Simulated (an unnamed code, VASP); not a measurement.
# AgI (Iodargyrite): VASP beside the unnamed code, part 2 of 3

Aim: how closely do two programs agree when they are given the same cell, functional and k mesh? The cell is taken from a series of runs on this material, whose earlier steps may have relaxed, scaled, displaced or heated it; both programs get it as it stands.

VASP 6.6.1 and the unnamed code.

So far: Starting point; the unnamed code: dielectric response, PBE.

### Step 3. VASP: dielectric response, PBE

Level of this step: PBE; plane waves and PAW (I, Ag) (VASP).

The same cell, functional and mesh now go to VASP, with its own data sets and cutoff.

Lines of VASP's logs that name or quote its potential files are left out.

Input file INCAR:

```
SYSTEM = AgI
PREC = Accurate
ENCUT = 400
EDIFF = 1E-08
NELM = 100
ISMEAR = 0
SIGMA = 0.01
LREAL = .FALSE.
ALGO = Normal
GGA = PE
NBANDS = 24
LORBIT = 11
LWAVE = .FALSE.
LCHARG = .FALSE.
KPAR = 2
ISIF = 2
LEPSILON = .TRUE.
```

Input file POSCAR:

```
AgI
1.0
    4.5900000000      0.0000000000      0.0000000000
   -2.2950000000      3.9750566034      0.0000000000
    0.0000000000      0.0000000000      7.5200000000
I Ag
2 2
Direct
    0.3333333333      0.6666666667      0.5000000000
    0.6666666667      0.3333333333      0.0000000000
    0.3333333333      0.6666666667      0.1300000000
    0.6666666667      0.3333333333      0.6300000000
```

Input file KPOINTS:

```
Automatic mesh
0
Gamma
6 6 3
0 0 0
```

The projector-augmented-wave data sets are I and Ag (PBE family, release 64).

On the command line:

```console
$ mpirun -np 2 vasp_std
```

Numbers of over 12 decimals in the logs are rounded to 6 here.

Output:

```text
[banner, memory and clock lines left out]
running    2 mpi-ranks, on    1 nodes
 distrk:  each k-point on    1 cores,    2 groups
 distr:  one band on    1 cores,    1 groups

 POSCAR found type information on POSCAR I Ag
 POSCAR found :  2 types and       4 ions
 LDA part: xc-table for (Slater+PW92), standard interpolation
 POSCAR, INCAR and KPOINTS ok, starting setup
 FFT: planning ... GRIDC
 FFT: planning ... GRID_SOFT
 FFT: planning ... GRID
 WAVECAR not read
 entering main loop
       N       E                     dE             d eps       ncg     rms          rms(c)
DAV:   1     0.184125562736E+03    0.18413E+03   -0.13813E+04   672   0.105E+03
DAV:   2    -0.131708496648E+01   -0.18544E+03   -0.17981E+03   808   0.227E+02
DAV:   3    -0.955341047343E+01   -0.82363E+01   -0.82092E+01   792   0.489E+01
DAV:   4    -0.971156783529E+01   -0.15816E+00   -0.15810E+00   912   0.663E+00
DAV:   5    -0.971268477749E+01   -0.11169E-02   -0.11169E-02   800   0.623E-01    0.733E+00
DAV:   6    -0.952939978134E+01    0.18328E+00   -0.67781E-01   712   0.926E+00    0.537E+00
DAV:   7    -0.953183957200E+01   -0.24398E-02   -0.17634E-01   744   0.197E+00    0.203E+00
DAV:   8    -0.953140554488E+01    0.43403E-03   -0.10511E-02   808   0.982E-01    0.499E-01
DAV:   9    -0.953157396414E+01   -0.16842E-03   -0.28888E-03   736   0.456E-01    0.109E-01
DAV:  10    -0.953164143987E+01   -0.67476E-04   -0.23436E-04   800   0.159E-01    0.311E-02
DAV:  11    -0.953169604766E+01   -0.54608E-04   -0.10747E-04   704   0.636E-02    0.420E-02
DAV:  12    -0.953168963101E+01    0.64167E-05   -0.27276E-05   864   0.534E-02    0.728E-03
DAV:  13    -0.953169581702E+01   -0.61860E-05   -0.16994E-05   696   0.219E-02    0.210E-02
DAV:  14    -0.953169518826E+01    0.62876E-06   -0.11629E-06   856   0.563E-03    0.845E-03
DAV:  15    -0.953169532009E+01   -0.13183E-06   -0.14700E-07   736   0.234E-03    0.306E-03
DAV:  16    -0.953169537838E+01   -0.58287E-07   -0.17286E-07   720   0.232E-03    0.789E-04
DAV:  17    -0.953169538494E+01   -0.65638E-08   -0.44419E-09   592   0.494E-04
   1 F= -.95316954E+01 E0= -.95316954E+01  d E =-.319002E-14
 Linear response reoptimize wavefunctions to high precision
DAV:   1    -0.953169536604E+01    0.18900E-07   -0.12413E-09   496   0.262E-04
DAV:   2    -0.953169536614E+01   -0.10277E-09   -0.14089E-10   384   0.811E-05
DAV:   3    -0.953169536614E+01    0.59117E-11   -0.27209E-11   384   0.302E-05
 Linear response G [H, r] |phi>, progress :
  Direction:   1
       N       E                     dE             d eps       ncg     rms
RMM:   1    -0.171930031027E+03   -0.17193E+03    0.34522E+00  1613   0.824E+01
RMM:   2    -0.152240316598E+03    0.19690E+02   -0.10917E+01  1118   0.177E+01
RMM:   3    -0.152359751639E+03   -0.11944E+00   -0.30946E-01  1120   0.299E+00
RMM:   4    -0.152365359093E+03   -0.56075E-02   -0.70532E-03  1172   0.473E-01
RMM:   5    -0.152365435912E+03   -0.76819E-04   -0.33752E-04  1196   0.967E-02
RMM:   6    -0.152365440709E+03   -0.47965E-05   -0.38624E-06  1244   0.198E-02
RMM:   7    -0.152365441818E+03   -0.11090E-05   -0.34741E-06  1280   0.477E-03
RMM:   8    -0.152365441735E+03    0.82666E-07   -0.50654E-05  1305   0.154E-03
RMM:   9    -0.152365441983E+03   -0.24802E-06    0.50398E-05  1247   0.931E-04
RMM:  10    -0.152365442092E+03   -0.10899E-06    0.12992E-05   917   0.792E-04
RMM:  11    -0.152365441875E+03    0.21685E-06    0.11373E-05   799   0.774E-04
RMM:  12    -0.152365442083E+03   -0.20711E-06    0.22473E-05   790   0.775E-04
RMM:  13    -0.152365441916E+03    0.16619E-06    0.29061E-05   775   0.777E-04
 Linear response G [H, r] |phi>, progress :
  Direction:   2
       N       E                     dE             d eps       ncg     rms
RMM:   1    -0.180069707848E+03   -0.18007E+03   -0.76214E+01  1593   0.816E+01
RMM:   2    -0.161624693608E+03    0.18445E+02   -0.97844E+00  1113   0.170E+01
RMM:   3    -0.161745160434E+03   -0.12047E+00   -0.28315E-01  1107   0.287E+00
RMM:   4    -0.161750921854E+03   -0.57614E-02   -0.57755E-03  1160   0.447E-01
RMM:   5    -0.161751005023E+03   -0.83169E-04   -0.26125E-04  1194   0.899E-02
RMM:   6    -0.161751013348E+03   -0.83246E-05   -0.26733E-05  1246   0.187E-02
RMM:   7    -0.161751011651E+03    0.16970E-05    0.73504E-06  1292   0.485E-03
RMM:   8    -0.161751012801E+03   -0.11496E-05    0.20858E-05  1304   0.194E-03
RMM:   9    -0.161751012190E+03    0.61019E-06   -0.24785E-05  1230   0.138E-03
RMM:  10    -0.161751012216E+03   -0.25668E-07    0.59569E-05   890   0.125E-03
RMM:  11    -0.161751012326E+03   -0.11026E-06   -0.27424E-06   797   0.123E-03
RMM:  12    -0.161751012220E+03    0.10626E-06    0.52209E-05   787   0.124E-03
RMM:  13    -0.161751011992E+03    0.22818E-06   -0.20577E-05   760   0.123E-03
 Linear response G [H, r] |phi>, progress :
  Direction:   3
       N       E                     dE             d eps       ncg     rms
RMM:   1    -0.174090462404E+03   -0.17409E+03   -0.11626E+01  1533   0.818E+01
RMM:   2    -0.156819908388E+03    0.17271E+02   -0.98629E+00  1129   0.166E+01
RMM:   3    -0.156932851361E+03   -0.11294E+00   -0.27972E-01  1119   0.277E+00
RMM:   4    -0.156938245223E+03   -0.53939E-02   -0.62822E-03  1149   0.434E-01
RMM:   5    -0.156938271992E+03   -0.26769E-04   -0.45327E-04  1177   0.875E-02
[...]
RMM:   7    -0.203845115277E+01    0.75085E-08   -0.15712E-07  1060   0.260E-04
RMM:   8    -0.203845114460E+01    0.81681E-08   -0.36366E-07   676   0.760E-05
RMM:   9    -0.203845114442E+01    0.17774E-09   -0.23833E-06   587   0.569E-05
RMM:  10    -0.203845114386E+01    0.56702E-09   -0.20018E-06   570   0.550E-05
RMM:  11    -0.203845114442E+01   -0.55761E-09   -0.24500E-06   543   0.549E-05
RMM:  12    -0.203845114429E+01    0.12766E-09   -0.97117E-07   490   0.550E-05
 change of polarisation eV/A/(eV/A) component  2 :    -0.998     4.077    -0.195
 dielectric tensor                  component  2 :    -1.316     6.377    -0.257
 Linear response to external field (no local field effect), progress :
  Direction:   3
       N       E                     dE             d eps       ncg     rms          rms(c)
RMM:   1    -0.176458414902E+01   -0.17646E+01   -0.71296E+00  1253   0.401E+00
RMM:   2    -0.186432145173E+01   -0.99737E-01   -0.38645E-02  1108   0.714E-01
RMM:   3    -0.186499424707E+01   -0.67280E-03   -0.71598E-04  1109   0.123E-01
RMM:   4    -0.186500897235E+01   -0.14725E-04   -0.24862E-05  1139   0.201E-02
RMM:   5    -0.186500945726E+01   -0.48492E-06   -0.99059E-07  1160   0.471E-03
RMM:   6    -0.186500948348E+01   -0.26217E-07   -0.16308E-07  1117   0.897E-04
RMM:   7    -0.186500948491E+01   -0.14272E-08   -0.58283E-07   934   0.221E-04
RMM:   8    -0.186500948507E+01   -0.15853E-09   -0.26419E-06   615   0.649E-05
RMM:   9    -0.186500948584E+01   -0.77788E-09    0.14529E-07   505   0.500E-05
RMM:  10    -0.186500948586E+01   -0.17743E-10   -0.25646E-08   503   0.496E-05
 change of polarisation eV/A/(eV/A) component  3 :    -0.197    -0.195     3.730
 dielectric tensor                  component  3 :    -0.260    -0.257     5.919
 Linear response to external field, progress :
  Direction:   1
       N       E                     dE             d eps       ncg     rms          rms(c)
RMM:   1    -0.168556668247E+01   -0.16856E+01   -0.65419E+00  3033   0.406E+00
RMM:   2    -0.180390999837E+01   -0.11834E+00   -0.39607E-02  2663   0.742E-01    0.230E+00
RMM:   3    -0.170627097257E+01    0.97639E-01   -0.11712E-01  2585   0.139E+00    0.118E+00
RMM:   4    -0.174506700177E+01   -0.38796E-01   -0.12236E-01  2662   0.142E+00    0.259E-01
RMM:   5    -0.178752803638E+01   -0.42461E-01   -0.50394E-03  2738   0.369E-01    0.650E-02
RMM:   6    -0.178851882683E+01   -0.99079E-03   -0.22392E-04  2831   0.592E-02    0.497E-02
RMM:   7    -0.179113863419E+01   -0.26198E-02   -0.62941E-05  2696   0.440E-02    0.130E-02
RMM:   8    -0.179177603347E+01   -0.63740E-03   -0.17863E-05  2767   0.166E-02    0.461E-03
RMM:   9    -0.179204076718E+01   -0.26473E-03   -0.16544E-05  2732   0.734E-03    0.179E-03
RMM:  10    -0.179203760931E+01    0.31579E-05   -0.68399E-06  2874   0.149E-03    0.380E-04
RMM:  11    -0.179203665426E+01    0.95505E-06   -0.13449E-06  2665   0.942E-04    0.871E-05
RMM:  12    -0.179203582723E+01    0.82704E-06   -0.70249E-07  2598   0.159E-04    0.689E-05
RMM:  13    -0.179203317071E+01    0.26565E-05    0.50805E-07  2207   0.114E-04    0.979E-06
 change of polarisation eV/A/(eV/A) component  1 :     3.328    -0.297     0.000
 dielectric tensor                  component  1 :     5.389    -0.392     0.000
 Linear response to external field, progress :
  Direction:   2
       N       E                     dE             d eps       ncg     rms          rms(c)
RMM:   1    -0.169208059266E+01   -0.16921E+01   -0.66071E+00  3044   0.403E+00
RMM:   2    -0.180388784464E+01   -0.11181E+00   -0.39889E-02  2691   0.732E-01    0.230E+00
RMM:   3    -0.170617092148E+01    0.97717E-01   -0.11582E-01  2607   0.139E+00    0.118E+00
RMM:   4    -0.174537301563E+01   -0.39202E-01   -0.12489E-01  2686   0.142E+00    0.259E-01
RMM:   5    -0.178733892309E+01   -0.41966E-01   -0.50227E-03  2749   0.369E-01    0.675E-02
RMM:   6    -0.178846741936E+01   -0.11285E-02   -0.23041E-04  2841   0.604E-02    0.509E-02
RMM:   7    -0.179104566183E+01   -0.25782E-02   -0.66359E-05  2741   0.442E-02    0.141E-02
RMM:   8    -0.179177533755E+01   -0.72968E-03   -0.22247E-05  2800   0.177E-02    0.463E-03
RMM:   9    -0.179197923151E+01   -0.20389E-03   -0.24729E-05  2810   0.606E-03    0.681E-04
RMM:  10    -0.179204250861E+01   -0.63277E-04   -0.10933E-05  2812   0.190E-03    0.398E-04
RMM:  11    -0.179203794880E+01    0.45598E-05    0.66507E-07  2738   0.928E-04    0.771E-05
RMM:  12    -0.179203773303E+01    0.21577E-06   -0.24838E-06  2572   0.156E-04    0.398E-05
RMM:  13    -0.179203592151E+01    0.18115E-05   -0.62315E-07  2035   0.108E-04    0.125E-05
RMM:  14    -0.179203563545E+01    0.28606E-06   -0.11913E-07  1141   0.451E-05    0.674E-06
 change of polarisation eV/A/(eV/A) component  2 :    -0.563     3.328    -0.000
 dielectric tensor                  component  2 :    -0.743     5.389    -0.000
 Linear response to external field, progress :
  Direction:   3
       N       E                     dE             d eps       ncg     rms          rms(c)
RMM:   1    -0.176458414903E+01   -0.17646E+01   -0.71296E+00  1253   0.401E+00
RMM:   2    -0.186432272933E+01   -0.99739E-01   -0.38644E-02  1108   0.714E-01    0.231E+00
RMM:   3    -0.177605613756E+01    0.88267E-01   -0.10567E-01  1039   0.131E+00    0.118E+00
RMM:   4    -0.181726095820E+01   -0.41205E-01   -0.11053E-01  1071   0.134E+00    0.250E-01
RMM:   5    -0.185704371372E+01   -0.39783E-01   -0.39518E-03  1089   0.343E-01    0.575E-02
RMM:   6    -0.185905899877E+01   -0.20153E-02   -0.15962E-04  1140   0.596E-02    0.392E-02
RMM:   7    -0.186168845372E+01   -0.26295E-02   -0.77972E-05  1078   0.430E-02    0.680E-03
RMM:   8    -0.186221844186E+01   -0.52999E-03   -0.74033E-06  1136   0.103E-02    0.224E-03
RMM:   9    -0.186244585136E+01   -0.22741E-03   -0.92958E-06  1080   0.694E-03    0.594E-04
RMM:  10    -0.186245342883E+01   -0.75775E-05   -0.12264E-05  1172   0.124E-03    0.430E-04
RMM:  11    -0.186245964691E+01   -0.62181E-05   -0.10416E-06  1097   0.904E-04    0.694E-05
RMM:  12    -0.186245742545E+01    0.22215E-05   -0.20274E-06  1006   0.162E-04    0.518E-05
RMM:  13    -0.186245529813E+01    0.21273E-05    0.31014E-07   794   0.107E-04    0.116E-05
RMM:  14    -0.186245537399E+01   -0.75862E-07    0.43788E-09   446   0.397E-05    0.432E-06
 change of polarisation eV/A/(eV/A) component  3 :    -0.200    -0.197     3.471
 dielectric tensor                  component  3 :    -0.264    -0.260     5.578
 Born effective charges drift removed
```

OUTCAR, selected parts (step 3):

```text
ion  position               nearest neighbor table
   1  0.333  0.667  0.500-   3 2.78   4 2.82   4 2.82   4 2.82
   2  0.667  0.333  0.000-   4 2.78   3 2.82   3 2.82   3 2.82
   3  0.333  0.667  0.130-   1 2.78   2 2.82   2 2.82   2 2.82
   4  0.667  0.333  0.630-   2 2.78   1 2.82   1 2.82   1 2.82

  LATTYP: Found a hexagonal cell.
 ALAT       =     4.5900000000
 C/A-ratio  =     1.6383442266

 Subroutine GETGRP returns: Found 12 space group operations
 (whereof  6 operations were pure point group operations)

The static configuration has the point symmetry C_3v.
 The point group associated with its full space group is C_6v.

 Found     14 irreducible k-points:

   k-points           NKPTS =     14   k-points in BZ     NKDIM =     14   number of bands    NBANDS=     24

   dimension x,y,z NGX =    30 NGY =   30 NGZ =   50
   dimension x,y,z NGXF=    60 NGYF=   60 NGZF=  100

   ENCUT  =  400.0 eV  29.40 Ry    5.42 a.u.   7.49  7.49 12.26*2*pi/ulx,y,z

   NELECT =      36.0000    total number of electrons

 k-points in reciprocal lattice and weights: Automatic mesh
   0.00000000  0.00000000  0.00000000       0.009
   0.16666667 -0.00000000  0.00000000       0.056
   0.33333333  0.00000000  0.00000000       0.056
   0.50000000  0.00000000  0.00000000       0.028
   0.16666667  0.16666667  0.00000000       0.056
   0.33333333  0.16666667  0.00000000       0.111
   0.33333333  0.33333333  0.00000000       0.019
   0.00000000  0.00000000  0.33333333       0.019
   0.16666667 -0.00000000  0.33333333       0.111
[...]
0.33333333  0.16666667  0.33333333       0.222
   0.33333333  0.33333333  0.33333333       0.037

 average (electrostatic) potential at core
       1 -92.7199       2 -92.7199       3 -74.6805       4 -74.6805

  Total        1.2465276      1.2465276      1.7712844      0.0000000      0.0000000      0.0000000
  in kB       14.5558853     14.5558853     20.6835477      0.0000000      0.0000000      0.0000000
  external PRESSURE =      16.5984395 kB  Pullay stress =       0.0000000 kB

  energy-cutoff  :      400.00
  volume of cell :      137.21
      direct lattice vectors                 reciprocal lattice vectors
     4.590000000  0.000000000  0.000000000     0.217864924  0.125784372  0.000000000
    -2.295000000  3.975056603  0.000000000     0.000000000  0.251568745  0.000000000
     0.000000000  0.000000000  7.520000000     0.000000000  0.000000000  0.132978723

 POSITION                                       TOTAL-FORCE (eV/Angst)
 -----------------------------------------------------------------------------------
     -0.00000      2.65004      3.76000         0.000000      0.000000      0.081770
      2.29500      1.32502      0.00000        -0.000000      0.000000      0.081770
     -0.00000      2.65004      0.97760        -0.000000      0.000000     -0.081770
      2.29500      1.32502      4.73760         0.000000      0.000000     -0.081770
 -----------------------------------------------------------------------------------
    total drift:                               -0.000000     -0.000000      0.000656

 MACROSCOPIC STATIC DIELECTRIC TENSOR (including local field effects in DFT)
 ------------------------------------------------------
           5.388610     0.000000     0.000000
          -0.000000     5.388610     0.000000
           0.000000     0.000000     5.577954
 ------------------------------------------------------

 PIEZOELECTRIC TENSOR (including local field effects)  for field in x, y, z        (C/m^2)
          XX          YY          ZZ          XY          YZ          ZX
  --------------------------------------------------------------------------------
  x     0.00000     0.00000    -0.00000     0.00000     0.00000     0.18781
  y    -0.00000     0.00000    -0.00000     0.00000     0.18781     0.00000
  z     0.17427     0.17427    -0.33422     0.00000    -0.00000     0.00000

 BORN EFFECTIVE CHARGES (including local field effects) (in |e|, cummulative output)
 ---------------------------------------------------------------------------------
 ion    1
    1    -1.21155     0.00000     0.00000
    2    -0.00000    -1.21155     0.00000
    3     0.00000     0.00000    -1.25556
 ion    2
    1    -1.21155     0.00000     0.00000
    2     0.00000    -1.21155    -0.00000
    3     0.00000     0.00000    -1.25556
 ion    3
    1     1.21155     0.00000     0.00000
    2     0.00000     1.21155    -0.00000
    3     0.00000     0.00000     1.25556
 ion    4
    1     1.21155     0.00000     0.00000
    2    -0.00000     1.21155    -0.00000
    3     0.00000     0.00000     1.25556
```

Energies printed during the response cycles are not total energies of the cell. The dielectric response converges more slowly with the mesh than energies do, so tensor and charges may still move on a finer one.

### Step 4. Side by side

Known differences besides the potentials themselves: fixed occupations in the unnamed code, narrow Gaussian smearing in VASP; VASP's response is taken on the typed mesh, the unnamed code refines its own for the field response alone; the data sets hold 72 valence electrons in the unnamed code (default PAW (the set named soft_2) files) and 36 in VASP; the cutoff is 420 eV in the unnamed code and 400 eV in VASP; VASP leaves aspherical gradient terms in its spheres out (LASPH is not set), the unnamed code keeps them. Total energies have different zeros and are not compared.

Compared:

```csv
quantity,unnamed code,VASP,difference
ε∞ xx,5.17,5.39,-4.01 %
ε∞ yy,5.17,5.39,-4.01 %
ε∞ zz,5.34,5.58,-4.25 %
```

### Step 5. What the set-up changes

Further runs change the set-up of one program: the unnamed code's method, potentials or start, or VASP's data sets, cutoff or form of LDA. The table gives the unnamed code less VASP for each quantity, since a change that brings one quantity closer may part another.

```csv
run,ε∞ xx (%),ε∞ yy (%),ε∞ zz (%)
as above,-4.0,-4.0,-4.2
VASP with the data sets I_GW and Ag_sv_GW and a cutoff of 570 eV,-5.0,-5.0,-5.3
```

### Rerun: too coarse a k mesh for the dielectric tensor

The dielectric tensor of VASP's dielectric run of AgI at PBE with ENCUT = 570 comes from a 6×6×3 mesh. It converges far more slowly with the k mesh than the energy does, because the transitions with the least energy weigh most and often lie in a small part of the zone. VASP doesn't warn of that, so only denser meshes can show it.

The rerun has a denser mesh.

KPOINTS:

```
Automatic mesh
0
Gamma
12 12 6
0 0 0
```

The runs side by side:

| run | k mesh | ε∞ xx | ε∞ zz |
| --- | --- | --- | --- |
| first run | 6×6×3 | 5.443 | 5.639 |
| the same again | 6×6×3 | 5.443 | 5.639 |
| test | 9×9×5 | 5.205 | 5.384 |
| rerun | 12×12×6 | 5.180 | 5.361 |

The last two rows agree within 0.026 in ε∞, so these results are converged in this setting to about that. The first run was on 2 MPI ranks of AMD EPYC 7R43 (Zen 3), shared host. The new runs used another build of VASP 6.6.1, on 16 MPI ranks of AMD EPYC (Zen 5) in a virtual machine, shared host.

ε∞ xx goes from 5.443 to 5.180 (-4.8 %) and ε∞ zz goes from 5.639 to 5.361 (-4.9 %). These values supersede the first ones. Other numbers and conclusions that rest on the first run may be off too.

(Continued in part 3 of 3.)

[Lines on the potential files, build, host, timing and source positions are cut from VASP's logs without a mark.]

[Logs are printed without paths, hosts, clocks, repeated set-up lines and the standing remarks that a program may print on its own settings, such as how far it seeks lower states.]

[Hosts, paths, dates, database ids (printed as entryN), source tags and the programs' standing remarks are cut or masked in the printed files.]
